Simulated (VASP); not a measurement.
Input of a VASP 6.6.1 run:

File INCAR:

```
SYSTEM = MgB2
PREC = Accurate
ENCUT = 600
EDIFF = 1E-6
ISMEAR = 0
SIGMA = 0.1
LREAL = .FALSE.
LASPH = .TRUE.
NELM = 120
ALGO = Normal
ISIF = 2
LWAVE = .FALSE.
LCHARG = .FALSE.
GGA = PE
NBANDS = 15
GGA_COMPAT = .FALSE.
```

Contents of KPOINTS:

```
regular mesh
0
G
  15 15 12
  0 0 0
```

File POSCAR:

```
MgB2
1.0
    3.2110413655      0.0000000000      0.0000000000
   -1.6055206828      2.7808433952      0.0000000000
    0.0000000000      0.0000000000      3.4364706460
Mg B
1 2
Direct
    0.0000000000      0.0000000000      0.0000000000
    0.6666666667      0.3333333333      0.5000000000
    0.3333333333      0.6666666667      0.5000000000
```

Potentials or basis: VASP PAW PBE potentials, release 64 (Mg_sv, B).

Run with:

```console
$ cat potpaw_PBE.64/Mg_sv/POTCAR potpaw_PBE.64/B/POTCAR > POTCAR
$ mpirun -np 1 vasp_std > vasp.out
```

(1) What does it give for the pressure?

(2) Estimate the band gap on the k mesh.

Answers

(1) -10.7 GPa.

(2) zero (band 8 reaches 6.78 eV, above the bottom of band 9 at 2.70 eV).

Caveat: the cell differs from its parent crystal (biaxial strain in the a-b plane: +4.5 %); the cutoff is under 1.25 times the usual one of these potentials, so pressure, stress and relaxed cells hold a basis-set (Pulay) error.

Follow-up:

A setting needs another look in the VASP run above. ENCUT = 600 eV leaves little margin over the default cutoff (ENMAX) of the Mg_sv potential. An incomplete basis shows most in the stress, where it acts as a false pressure (Pulay stress), and so also in a relaxed cell. The usual choice for stresses is about 1.3 times the largest ENMAX.

So the calculation was run again with this line in the INCAR, and nothing else changed:

```
ENCUT = 650
```

|  | first run | second run |
| --- | --- | --- |
| pressure (GPa) | -10.65 | -10.82 |

Here the values hardly move, which could only be known by checking.

Both runs used VASP 6.6.1, the later one in a build with local bug fixes that don't change this comparison. The second took 33 s on one core of an Intel Xeon 6975P-C, on a shared host.
